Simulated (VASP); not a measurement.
Write the native input for VASP 6.6.1 that does the following.

- Task: dielectric tensor
- Functional: r2SCAN
- Potentials or basis: VASP PAW PBE potentials, release 64 (Ga_d, As)
- Cutoff: 520 eV
- k mesh: 6 × 6 × 6
- Occupations: gaussian, width 0.01 eV
- Spin: no spin polarisation
- Dipole correction: no
- Further INCAR settings: ALGO = Normal; EDIFF = 1e-08

The structure of GaAs lies in POSCAR:

```
GaAs
1.0
    0.1100864723      2.8298481639      2.8298481639
    2.8298481639      0.1100864723      2.8298481639
    2.8298481639      2.8298481639      0.1100864723
Ga As
1 1
Direct
    0.0028271309      0.0028271309      0.0028271309
    0.2471728691      0.2471728691      0.2471728691
```

This cell differs from its parent crystal: epitaxial 111 strain -4.0%.

These files were run (other wordings do the same):

INCAR

```
SYSTEM = GaAs
PREC = Accurate ; ENCUT = 520
EDIFF = 1E-8 ; ISMEAR = 0
SIGMA = 0.01 ; LREAL = .False.
LASPH = .True. ; NELM = 100
ALGO = Normal ; ISIF = 2
LWAVE = .False. ; LCHARG = .False.
METAGGA = R2SCAN ; LMIXTAU = .True.
LCALCEPS = .True.
```

KPOINTS

```
regular mesh
0
Gamma
  6 6 6
  0 0 0
```

Potentials or basis: VASP PAW PBE potentials, release 64 (Ga_d, As).

The run is started by

```sh
$ cat potpaw_PBE.64/Ga_d/POTCAR potpaw_PBE.64/As/POTCAR > POTCAR
$ mpirun -np 1 vasp_std > vasp.out
```

It gave:

| Item | Value |
| --- | --- |
| Band gap on the k mesh | 1.07 eV |
| Electronic dielectric tensor (diagonal) | 10.47 |
| Born charges (mean of the diagonal) | Ga +2.04; As -2.04 e |

Caveat: the cell differs from its parent crystal (epitaxial 111 strain -4.0%).

Run time: 46 min on 1 thread of Intel(R) Xeon(R) Platinum 8375C CPU @ 2.90GHz (Ice Lake), on a shared host, peak memory 0.32 GiB.

Checking the settings:

The output of the VASP run above holds a warning:

```
One or more components of EFIELD_PEAD are too large for comfort. In
all probability, you are too near to the onset of Zener tunneling.
Possible SOLUTIONS:
) Choose a smaller electric field.
) Use a less dense grid of k-points.
```

The finite field is too strong for this gap and k mesh. Near the onset of Zener tunnelling the polarised state is no longer stable, and the response needn't be linear. A weaker field also needs a tight EDIFF, as the signal shrinks with it.

So the calculation was run again with this line in the INCAR, and nothing else changed:

```
EFIELD_PEAD = 0.002 0.002 0.002
```

The warning no longer appears.

|  | first run | second run |
| --- | --- | --- |
| electronic dielectric constant, mean of the diagonal | 10.47 | 10.36 |
| largest Born charge in size, mean of the diagonal (e) | 2.04 | 2.04 |

With the change the dielectric constant falls by 0.11 (1.1 %). The weaker field's signal is nearer the noise of the electronic convergence, so the difference is a guide to the uncertainty rather than a correction.

Both runs used VASP 6.6.1, the later one in a build with local bug fixes that don't change this comparison. The second took 18 min on one core of an Intel Xeon Platinum 8375C, on a shared host.
